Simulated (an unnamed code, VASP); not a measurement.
# KCdN3O6 in two plane-wave programs, part 2 of 2

Aim: how closely do two programs agree when they are given the same cell, functional and k mesh? The cell is taken from a series of runs on this material, whose earlier steps may have relaxed, scaled, displaced or heated it; both programs get it as it stands.

VASP 6.6.1 and the unnamed code.

So far: The structure; VASP: G0W0 gap, PBEsol.

## Step 3: unnamed code: G0W0 gap, PBEsol

Level of this step: the unnamed code beside VASP: G0W0 on Kohn-Sham DFT, plane waves, PBEsol (unnamed code).

The unnamed code runs on its PAW soft_1 files.

The same cell, functional and mesh now go to the unnamed code, which takes its cutoff from its data sets.

File input.yaml:

```yaml
crystal:
  lattice:
    - [3.79435, 2.1906689939, 3.0428333333]
    - [-3.79435, 2.1906689939, 3.0428333333]
    - [0.0, -4.3813379878, 3.0428333333]
  atoms:
    - { symbol: K, position: [0.6298638208, 0.6298638208, 0.6298638208] }
    - { symbol: Cd, position: [0.1110904798, 0.1110904798, 0.1110904798] }
    - { symbol: "N", position: [0.1205576181, 0.1725920174, 0.5649139657] }
    - { symbol: "N", position: [0.5649139657, 0.1205576181, 0.1725920174] }
    - { symbol: "N", position: [0.1725920174, 0.5649139657, 0.1205576181] }
    - { symbol: O, position: [0.9254650126, 0.1595774153, 0.6934888914] }
    - { symbol: O, position: [0.6934888914, 0.9254650126, 0.1595774153] }
    - { symbol: O, position: [0.1595774153, 0.6934888914, 0.9254650126] }
    - { symbol: O, position: [0.3230400798, 0.1750103625, 0.6825003366] }
    - { symbol: O, position: [0.6825003366, 0.3230400798, 0.1750103625] }
    - { symbol: O, position: [0.1750103625, 0.6825003366, 0.3230400798] }
kpoints:
  mp_grid: { grid: [2, 2, 2] }
hamiltonian:
  xc: pbesol
  pseudopotentials: { kind: paw, paw: { folder: soft_1 }, xc_functional: pbe }
scf:
  occupations: { method: fixed }
gw:
  n_empty_bands: 633
  ecut_chi: 150.0
  qp_bands: [v9, c4]
  screening: { model: contour_deformation }
```

Launch:

```console
$ dft run input.yaml --threads 2 --pin off --max-ram 92160MiB --backend cuda --events-out ev --progress --plain --runs-dir out --devices 1 --max-vram 13GiB
```

Numbers of over 12 decimals in the logs are rounded to 6 here.

What it wrote:

```text
GPUs: using 1 of 1 available (devices: 1).
Engine: dft, x86_64-unknown-linux-gnu
Pseudopotentials: kind: paw
Pseudopotential: K, paw, valence charge 9, recommended cutoff 420 eV (normal), soft_1/K.paw
Pseudopotential: Cd, paw, valence charge 20, recommended cutoff 420 eV (normal), soft_1/Cd.paw
Pseudopotential: N, paw, valence charge 5, recommended cutoff 420 eV (normal), soft_1/N.paw
Pseudopotential: O, paw, valence charge 6, recommended cutoff 420 eV (normal), soft_1/O.paw
Functional definition: PBEsol
  exchange = pbesol_x
  correlation = pbesol_c
device memory: the entry about to start is reckoned to put 1.5 GiB on a device that reports 44.9 GiB free (of which the cap on the GPU budget leaves the run 13.0 GiB)
GPU FFT provider: cuFFT
GPU libraries: cuBLAS 13.8.2, cuFFT 12.4.0, cuSOLVER 12.3.4
Crystal: 11 atoms, lattice volume = 151.755 Å³
Basis set: ecut = 420 eV, 2957 PW (Γ)
Bands: 51, of which v1, the nominal top of the filled ones, is band 40 counted from 1 (39 counted from 0)
Symmetry: 3 space group operations
Space group: R3 (ITA 146), of the structure as read, at distance tolerance 5.3e-5 Å
k-points: 4 of 8
Non-local potential: K, projectors of the file, l = 0: 3, l = 1: 2, l = 2: 2
Non-local potential: Cd, projectors of the file, l = 0: 3, l = 1: 2, l = 2: 2, l = 3: 1
Non-local potential: N, projectors of the file, l = 0: 2, l = 1: 2, l = 2: 1
Non-local potential: O, projectors of the file, l = 0: 2, l = 1: 2, l = 2: 1
PAW form: soft (Blöchl's): semilocal exchange-correlation on the pseudo side does not see the compensation charge
PAW frozen core: K, regenerated for the run's functional, and the local potential with it (the file was generated under x = pbe(κ = 0.804, μ = 0.219515), c = pbe(β = 0.066725))
PAW frozen core: Cd, regenerated for the run's functional, and the local potential with it (the file was generated under x = pbe(κ = 0.804, μ = 0.219515), c = pbe(β = 0.066725))
PAW frozen core: N, regenerated for the run's functional, and the local potential with it (the file was generated under x = pbe(κ = 0.804, μ = 0.219515), c = pbe(β = 0.066725))
PAW frozen core: O, regenerated for the run's functional, and the local potential with it (the file was generated under x = pbe(κ = 0.804, μ = 0.219515), c = pbe(β = 0.066725))
PAW one-centre angular grid: K, 110 points (default); XC on 64 Gauss nodes
PAW one-centre angular grid: Cd, 590 points (default); XC on 64 Gauss nodes
PAW one-centre angular grid: N, 110 points (default); XC on 64 Gauss nodes
PAW one-centre angular grid: O, 110 points (default); XC on 64 Gauss nodes
Initial density: superposition of atomic densities (chi_scale 0.1, normalization cell, long waves kept (reshape's long-wave potential 0.01 eV rms))
Initial wavefunctions: pseudopotential atomic-orbital guess
GPU buffer pool allocated for 46656 grid points (all kernels)
GPU transforms: local potential and band sums: pruned to the plane-wave sphere, on 36×36×36
Functional: x = pbesol(κ = 0.804, μ = 0.123457), c = pbesol(β = 0.046)
SCF iter   1: F=—  HF=-14201.160463 eV  |F-HF|=—  |Δ(HF+E_count)|=         —  Δρ=1.10e-1  dr2=1.98e1  ethr=3.10e-3  ⟨swp⟩=4.8  Hψ=671  notcnv=0  defer=32
preconditioner: auto → Resta (q_TF=auto, 2.452 Å⁻¹)  ε∞=3.7  [insulator: Δε(μ)=1.575 eV  Ē_g=15.375 eV  n_scr=32 (ndim 8)  ℏωp=25.2 eV  f_vac=0.042  ε∞_Penn≈3.7]
SCF iter   2: F=—  HF=-14194.563081 eV  |F-HF|=—  |Δ(HF+E_count)|=    6.60e0  Δρ=4.58e-2  dr2=2.85e0  ethr=3.10e-3  ⟨swp⟩=3.0  Hψ=513  notcnv=0  defer=30
SCF iter   3: F=—  HF=-14193.512215 eV  |F-HF|=—  |Δ(HF+E_count)|=    1.05e0  Δρ=1.55e-2  dr2=4.00e-1  ethr=3.10e-3  ⟨swp⟩=2.2  Hψ=356  notcnv=0  defer=32
SCF iter   4: F=—  HF=-14193.398785 eV  |F-HF|=—  |Δ(HF+E_count)|=   1.13e-1  Δρ=8.84e-3  dr2=1.05e-1  ethr=5.00e-4  ⟨swp⟩=2.0  Hψ=354  notcnv=0  defer=32
SCF iter   5: F=—  HF=-14193.380583 eV  |F-HF|=—  |Δ(HF+E_count)|=   1.82e-2  Δρ=3.04e-3  dr2=1.52e-2  ethr=1.32e-4  ⟨swp⟩=2.0  Hψ=352  notcnv=0  defer=35
SCF iter   6: F=—  HF=-14193.382448 eV  |F-HF|=—  |Δ(HF+E_count)|=   1.87e-3  Δρ=2.27e-3  dr2=7.13e-3  ethr=1.90e-5  ⟨swp⟩=2.0  Hψ=313  notcnv=0  defer=35
SCF iter   7: F=—  HF=-14193.381613 eV  |F-HF|=—  |Δ(HF+E_count)|=   8.36e-4  Δρ=5.03e-4  dr2=4.00e-4  ethr=8.92e-6  ⟨swp⟩=2.0  Hψ=301  notcnv=0  defer=35
SCF iter   8: F=—  HF=-14193.381824 eV  |F-HF|=—  |Δ(HF+E_count)|=   2.11e-4  Δρ=1.38e-4  dr2=2.71e-5  ethr=5.00e-7  ⟨swp⟩=2.0  Hψ=318  notcnv=0  defer=30
SCF iter   9: F=—  HF=-14193.381845 eV  |F-HF|=—  |Δ(HF+E_count)|=   2.09e-5  Δρ=3.34e-5  dr2=1.59e-6  ethr=3.38e-8  ⟨swp⟩=2.0  Hψ=354  notcnv=0  defer=29
SCF iter  10: F=—  HF=-14193.381845 eV  |F-HF|=—  |Δ(HF+E_count)|=   5.41e-7  Δρ=1.05e-5  dr2=1.43e-7  ethr=1.98e-9  ⟨swp⟩=2.0  Hψ=333  notcnv=0  defer=29
[...]
greatest PAW one-centre occupation: 1.000 electrons in one spin orbital (limit 2), on the Cd atom at site 1 (counted from 0), in its partial waves of l = 0
device memory: the entry about to start is reckoned to put 1.9 GiB on a device that reports 44.9 GiB free (of which the cap on the GPU budget leaves the run 13.0 GiB)
NSCF: frozen V_eff on 4 k-points
the band table was solved once the SCF had ended and its energy, with any forces and stress, was formed, with the checks that follow a solve (813 applications of the Hamiltonian). They found nothing against the state; the energy, forces and stress were not computed again (output.eigenvalues in the input reference)
device memory: the entry about to start is reckoned to put 3.8 GiB on a device that reports 44.9 GiB free (of which the cap on the GPU budget leaves the run 13.0 GiB)
NSCF: frozen V_eff on 4 k-points
G₀W₀ screening: q 1/4
[... further progress lines ...]
device memory: the entry about to start is reckoned to put 0.7 GiB on a device that reports 44.8 GiB free (of which the cap on the GPU budget leaves the run 13.0 GiB)
NSCF: frozen V_eff on 1 k-points
device memory: the entry about to start is reckoned to put 0.7 GiB on a device that reports 44.8 GiB free (of which the cap on the GPU budget leaves the run 13.0 GiB)
NSCF: frozen V_eff on 1 k-points
SCF converged after 11 iterations
Free energy (F): -14193.381846 eV
Harris-Foulkes:  -14193.381846 eV  (|F-HF|=2.05e-8)
Internal energy: -14193.381846 eV  (E = F + TS)
E sigma→0 (E₀):  -14193.381846 eV
Fermi energy:    4.411713 eV
--- Per-component energies (eV) ---
  E_band       = -913.105672
  E_kinetic    = 2076.276686
  E_local      = -8418.835836  (includes V_loc(G=0)·N_el)
  E_nonlocal   = 563.921545
  E_hartree    = 3442.190009
  E_xc         = -878.352651
  E_vxc        = -1112.821195  (∫ρ·V_xc dr)
  E_paw        = -6101.449323  (= ΣΔE_a)
  E_vpaw       = -906.041938  (= ΣTr[D̂ρ^β])
  E_aug_tail   = 0.007510  (compensation charges beyond the density's cutoff)
  E_ewald      = -4877.885654
  E_core_change = 0.745870  (= ΣΔE_core)
  E_smearing   = -0.000000  (= −TS)
  E_closure    = -0.000000  (closes the sum)
  Σ components = -14193.381846   (vs F -14193.381846, Δ=0.00e0)
--- Band table (eV) ---
  k-point 0: bands = [... 36 lower, 2.9364, 2.9364, 4.4117, 4.4117, 6.7688, 6.7688, 6.8758, 9.6791, ... 7 higher]
  k-point 1: bands = [... 36 lower, 2.8230, 2.8958, 3.2190, 4.4080, 6.6417, 6.7746, 6.8594, 9.3685, ... 7 higher]
  k-point 2: bands = [... 36 lower, 2.8225, 3.0887, 3.3835, 3.5479, 6.6617, 6.7743, 6.8820, 8.9857, ... 7 higher]
  k-point 3: bands = [... 36 lower, 2.2868, 3.5046, 3.5046, 3.6128, 6.6453, 6.8818, 6.8818, 8.4648, ... 7 higher]
--- G₀W₀: contour deformation, 7 samples at zero and on the imaginary axis and 1 off it, 8 q-points, 633 empty bands' worth ---
  eigenvalues of the whole cell's RPA ε∞ on this k-mesh (on a slab, of 1 + 4πα/V) = 2.8671, 2.8671, 2.8697; static W/v taken at q = 0 is 0.348678
  `?` marks the rows in doubt; gw_qp.tsv's column doubts and the gw_qp event give each row's grounds
    ik  band        ε_KS         Σx   Σc(E_QP)       V_xc       Z   E_QP_lin       E_QP  E_QP is
     0    32      1.0358   -22.0792     4.0132   -16.9292  0.6909    -0.0827    -0.1010  root
     0    33      1.6952   -24.6534     3.6883   -19.8077  0.7176     0.4813     0.5378  root
     0    34      1.7259   -24.5005     3.6440   -19.7037  0.7181     0.5168     0.5731  root
     0    35      1.7259   -24.5005     3.6440   -19.7037  0.7181     0.5168     0.5731  root
     0    36      2.8281   -27.3899     5.0730   -21.0541  0.7201     1.4979     1.5653  root
     0    37      2.9364   -27.7147     5.0751   -21.3761  0.7228     1.6098     1.6729  root
     0    38      2.9364   -27.7147     5.0751   -21.3761  0.7228     1.6098     1.6729  root
     0    39      4.4117   -26.4629     3.8278   -21.5281  0.7465     3.2712     3.3048  root
     0    40      4.4117   -26.4629     3.8278   -21.5281  0.7465     3.2712     3.3048  root
     0    41      6.7688   -13.4157    -4.1076   -19.1195  0.7318     8.4744     8.3650  root ?
     0    42      6.7688   -13.4157    -4.1076   -19.1195  0.7318     8.4744     8.3650  root ?
     0    43      6.8758   -13.4442    -4.2370   -19.2838  0.7277     8.6014     8.4785  root ?
     0    44      9.6791   -12.3192    -3.9480   -17.4763  0.7910    10.9004    10.8882  root
     1    32      1.6043   -24.4780     3.6969   -19.6229  0.7157     0.3869     0.4461  root
     1    33      1.7421   -24.5960     3.6281   -19.8127  0.7188     0.5316     0.5869  root
     1    34      1.8522   -24.7642     3.6460   -19.9686  0.7194     0.6487     0.7026  root
     1    35      2.2609   -24.1926     3.8568   -19.2092  0.7035     1.1172     1.1343  root
     1    36      2.5744   -26.7888     5.0548   -20.4767  0.7148     1.2383     1.3171  root
     1    37      2.8230   -27.2607     5.0445   -20.9542  0.7213     1.4950     1.5610  root
     1    38      2.8958   -27.4879     5.0656   -21.1633  0.7215     1.5723     1.6368  root
     1    39      3.2190   -24.4403     4.0706   -19.1925  0.7262     1.9928     2.0418  root
     1    40      4.4080   -26.3845     3.7947   -21.4897  0.7468     3.2752     3.3080  root
     1    41      6.6417   -13.0979    -4.0382   -18.7197  0.7373     8.3227     8.2253  root
     1    42      6.7746   -13.3366    -4.1060   -19.0338  0.7326     8.4738     8.3658  root ?
     1    43      6.8594   -13.4277    -4.2119   -19.2489  0.7284     8.5901     8.4686  root ?
     1    44      9.3685   -12.6112    -4.0706   -17.9064  0.7790    10.5936    10.5932  root
     2    32      1.4444   -24.3154     3.7477   -19.3974  0.7125     0.2105     0.2740  root
     2    33      1.6747   -24.3175     3.6241   -19.5390  0.7177     0.4637     0.5203  root
     2    34      2.0098   -25.0137     3.6353   -20.2372  0.7211     0.8194     0.8686  root
[...]
2    42      6.7743   -13.3801    -4.1290   -19.1126  0.7321     8.4886     8.3778  root ?
     2    43      6.8820   -13.4828    -4.2122   -19.3009  0.7276     8.6116     8.4879  root ?
[...]
3    34      1.9576   -24.8691     3.5936   -20.1368  0.7210     0.7693     0.8189  root
     3    35      2.1237   -25.3955     4.9060   -19.2371  0.7272     0.7452     0.8712  root ?
     3    36      2.2868   -25.5867     4.8901   -19.4502  0.6978     0.9816     1.0405  root
     3    37      2.2868   -25.5867     4.8901   -19.4502  0.6978     0.9816     1.0405  root
     3    38      3.5046   -25.6811     4.2233   -20.3041  0.7326     2.2908     2.3509  root
     3    39      3.5046   -25.6811     4.2233   -20.3041  0.7326     2.2908     2.3509  root
     3    40      3.6128   -25.4256     4.1373   -20.1229  0.7329     2.3939     2.4474  root
     3    41      6.6453   -13.2437    -3.9802   -18.7831  0.7397     8.2950     8.2045  root
     3    42      6.8818   -13.5649    -4.1756   -19.3397  0.7274     8.6026     8.4809  root ?
     3    43      6.8818   -13.5649    -4.1756   -19.3397  0.7274     8.6026     8.4809  root ?
     3    44      8.4648   -11.0995    -4.4483   -16.8017  0.7796     9.7368     9.7187  root
```

It took 18 s on 1 × NVIDIA H100 80GB HBM3 (shared by up to 6 runs) with 2 threads of AMD EPYC 7R13 (Zen 3), shared host; peak memory 1.4 GiB.

## Step 4: Side by side

Known differences besides the potentials themselves: fixed occupations in the unnamed code, narrow Gaussian smearing in VASP; the cutoff is 420 eV in the unnamed code and 450 eV in VASP; the unnamed code makes its cores anew for this functional, VASP keeps those of its PBE data sets; VASP leaves aspherical gradient terms in its spheres out (LASPH is not set), the unnamed code keeps them; the unnamed code integrates over frequency by contour deformation, VASP on a grid of NOMEGA points; the unnamed code's G0W0 levels solve the quasiparticle equation, VASP's are linearised. Total energies have different zeros and are not compared.

The two programs side by side:

```csv
quantity,unnamed code,VASP,difference
G0W0 gap on the mesh (eV),4.90,5.50,-0.60
Kohn-Sham gap under it (eV),2.23,2.19,+0.04
```

VASP's log warns that its frequency grid doesn't suit quasiparticle energies on this mesh.

## Step 5: What came out

```json
{"difference in G0W0 gap on the mesh (G0W0 gap, PBEsol)": "-0.60 eV"}
```

The difference in G0W0 gap on the mesh is -0.60 eV (G0W0 gap, PBEsol). What causes the difference of the G0W0 gap, PBEsol pair stays open here. Such differences can come from data sets, numerical settings and the points named under the comparisons, not from the functional's error against experiment.

## Rerun on a finer frequency grid

The main run discussed here is shown in an earlier part, not in this one.

The log of VASP's G0W0 run holds a warning that should have been acted on:

```text
 -----------------------------------------------------------------------------
|                                                                             |
|           W    W    AA    RRRRR   N    N  II  N    N   GGGG   !!!           |
|           W    W   A  A   R    R  NN   N  II  NN   N  G    G  !!!           |
|           W    W  A    A  R    R  N N  N  II  N N  N  G       !!!           |
|           W WW W  AAAAAA  RRRRR   N  N N  II  N  N N  G  GGG   !            |
|           WW  WW  A    A  R   R   N   NN  II  N   NN  G    G                |
|           W    W  A    A  R    R  N    N  II  N    N   GGGG   !!!           |
|                                                                             |
|     Automatic setting of frequency mesh for GW failed. Frequency mesh       |
|     properly not suitable for determining QP energies. Consider             |
|     increasing number of kpoints.                                           |
|                                                                             |
 -----------------------------------------------------------------------------
```

With NOMEGA = 64 and the range left to VASP, the grid reaches 268 eV, and near 10 eV its points lie 1.01 eV apart. Its first step, 1.09 eV, is too large beside a starting gap of 2.19 eV. The warning suggests more k points, but the grid itself can be refined on the same mesh. A coarse grid also brings a wide broadening, because the default CSHIFT goes as OMEGAMAX/NOMEGA, and that shifts the quasiparticle levels.

The cure is more frequencies, with the end of the grid's dense part (OMEGAMAX) set by hand. CSHIFT is fixed as well, or the broadening would change with every grid. After a fresh ground state and empty bands, the GW step runs with these changes:

```diff
-NBANDS = 673
+NBANDS = 675
-NOMEGA = 64
+NOMEGA = 384
+MAXMEM = 1400
+OMEGAMAX = 30
+CSHIFT = 0.2
```

MAXMEM only caps each rank's memory. NBANDS is rounded up to a multiple of the ranks. Started by `mpirun -np 27 vasp_std`, it gives these band edges in OUTCAR:

```text
 k-point   2 :       0.5000    0.0000    0.0000
  band No.  KS-energies  QP-energies   sigma(KS)   V_xc(KS)     V^pw_x(r,r')   Z            occupation Imag(sigma)
    ...
     40       1.5422       0.4624     -21.2573     -19.8054     -24.6913       0.7437       2.0000       0.0384
    ...
 k-point   4 :       0.5000    0.5000    0.5000
  band No.  KS-energies  QP-energies   sigma(KS)   V_xc(KS)     V^pw_x(r,r')   Z            occupation Imag(sigma)
    ...
     41       3.7455       5.5163     -15.2198     -17.6378     -12.0129       0.7323       0.0000      -0.0507
```

All runs of the test:

| run | NOMEGA | OMEGAMAX (eV) | CSHIFT (eV) | spacing near 10 eV (eV) | grid warning | gap (eV) |
| --- | --- | --- | --- | --- | --- | --- |
| first run | 64 | default | default | 1.01 | yes | 5.496 |
| the same again | 64 | default | default | 1.01 | yes | 5.496 |
| test | 192 | 30 | 0.4 | 0.30 | no | 5.073 |
| test | 192 | 30 | 0.2 | 0.30 | no | 5.054 |
| rerun | 384 | 30 | 0.2 | 0.15 | no | 5.054 |

Doubling the grid from 192 to 384 points moves the gap by under 1 meV, and the warning is gone. Halving the broadening from 0.4 to 0.2 eV moves it by 19 meV. The rerun is thus converged in the frequency integration to about 0.02 eV. The first run was on 1 × NVIDIA H100 80GB HBM3 (shared with other runs) with 1 MPI rank × 3 threads of AMD EPYC 7R13 (Zen 3), shared host. The new runs used another build of VASP 6.6.1, on 27 MPI ranks of AMD EPYC (Zen 3) in a virtual machine, shared host.

The quasiparticle gap on this mesh is 5.05 eV, not 5.50 eV: the first grid put it 0.44 eV (9 %) too high. The GW correction to the starting gap is +2.86 eV in place of +3.30 eV. Any other number that rests on VASP's first quasiparticle levels is still that of the coarse grid. The reruns keep the bands, response cutoff and k mesh of the first, so they say nothing about convergence in those.

Beside the unnamed code, whose run is unchanged:

| quantity (eV) | unnamed code | VASP, first | VASP, rerun | difference, first | difference, rerun |
| --- | --- | --- | --- | --- | --- |
| G0W0 gap | 4.90 | 5.50 | 5.05 | -0.60 | -0.16 |

The two programs' G0W0 gaps were 0.60 eV apart, and now are 0.16 eV apart. Most of the first difference came from VASP's frequency grid.

[Lines on the potential files, build, host, timing and source positions are cut from VASP's logs without a mark.]

[Logs are printed without paths, hosts, clocks, repeated set-up lines and the standing remarks that a program may print on its own settings, such as how far it seeks lower states.]

[Hosts, paths, dates, database ids (printed as entryN), source tags and the programs' standing remarks are cut or masked in the printed files.]

[VASP runs that did not converge can be left out without a line of their own.]
